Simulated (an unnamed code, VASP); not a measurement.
# MgSi2N2: VASP beside the unnamed code

The input INCAR:

```
SYSTEM = MgSi2N2
PREC = Accurate
ENCUT = 600
EDIFF = 1E-7
ISMEAR = 0
SIGMA = 0.1
LREAL = .False.
LASPH = .True.
NELM = 120
ALGO = Normal
ISIF = 3
LWAVE = .False.
LCHARG = .False.
GGA = PE
IBRION = 2
NSW = 90
EDIFFG = -0.04
GGA_COMPAT = .False.
NELMIN = 4
```

The input KPOINTS:

```
regular mesh
0
Gamma
  6 6 6
  0 0 0
```

File POSCAR:

```
MgSi2N2
1.0
   -1.9590733600      1.9590733600      4.4890509400
    1.9590733600     -1.9590733600      4.4890509400
    1.9590733600      1.9590733600     -4.4890509400
Mg Si N
1 2 2
Direct
    0.0000000000      0.0000000000      0.0000000000
    0.3750000000      0.3750000000      0.0000000000
    0.6250000000      0.6250000000      0.0000000000
    0.7500000000      0.2500000000      0.5000000000
    0.2500000000      0.7500000000      0.5000000000
```

Input for the unnamed code:

```yaml
crystal:
  lattice:
    - [-1.95907336, 1.95907336, 4.48905094]
    - [1.95907336, -1.95907336, 4.48905094]
    - [1.95907336, 1.95907336, -4.48905094]
  atoms:
    - { symbol: Mg, position: [0.0, 0.0, 0.0] }
    - { symbol: Si, position: [0.375, 0.375, 0.0] }
    - { symbol: Si, position: [0.625, 0.625, 0.0] }
    - { symbol: "N", position: [0.75, 0.25, 0.5] }
    - { symbol: "N", position: [0.25, 0.75, 0.5] }
basis:
  ecutwfc: 420
kpoints:
  mp_grid: { grid: [6, 6, 6] }
hamiltonian:
  xc: pbe
scf:
  occupations: { method: gaussian, width: 0.1 }
  lower_state_search: "off"
output:
  forces: true
  stress: true
  eigenvalues: true
relax:
  adjacent_minimum: "off"
  f_tol: 0.04
  max_steps: 70
  cell: { stress_tol: 0.4 }
```

Change from the starting cell: species swapped into the SrSi2Pd2 type (I4/mmm, No. 139).

Alike in both runs: task relaxation of cell and atoms; functional PBE; k mesh 6 × 6 × 6; occupations gaussian, width 0.1 eV; no spin polarisation.

```csv
,VASP,unnamed code
version,VASP 6.6.1,unnamed code
potentials or method,"VASP PAW PBE potentials, release 64 (Mg_sv, Si, N), cutoff 600 eV","scalar-relativistic, plane waves, PAW"
valence electrons in the cell,28,28
```

|  | VASP | unnamed code | unnamed code less VASP |
| --- | --- | --- | --- |
| gap on the k mesh at the Fermi level, each at its own relaxed structure (eV) | none | none | - |
| relaxed volume (Å³/atom) | 11.02 | 14.96 | +3.944 |
| relaxed cell length with the largest relative difference (Å) | 4.871 | 6.668 | +1.7972 |

A gap of «none» marks a metal or a gap that the smearing closes. One of these differences is far larger than is usual between the two programs; its cause wasn't traced.

The k mesh is coarse, so the values compare programs but aren't converged. Noted on VASP's run: the cutoff is short for stress, so the pressure is rough; the volume moved by over 15 % at a fixed basis, so the end points are rough.

A closer look at the VASP input:

There is a fault in the input of the VASP run above. ENCUT = 600 eV leaves little margin over the default cutoff (ENMAX) of the Mg_sv potential. An incomplete basis shows most in the stress, where it acts as a false pressure (Pulay stress), and so also in a relaxed cell. The usual choice for stresses is about 1.3 times the largest ENMAX.

The run was repeated with this line in the INCAR, all else as before:

```
ENCUT = 650
```

|  | first run | second run |
| --- | --- | --- |
| relaxed volume per atom (Å³) | 11.02 | 11.05 |
| relaxed length of the first cell vector (Å) | 4.871 | 4.879 |

Here the values hardly move, which could only be known by checking.

Both runs used VASP 6.6.1, the later one in a build with local bug fixes that don't change this comparison.

Launch commands:

- VASP: `mpirun -np 1 vasp_std > vasp.out`
- unnamed code: `dft run input.yaml --threads 1 --pin off --max-ram 2560MiB --backend cpu --events-out ev --progress --plain --runs-dir out`
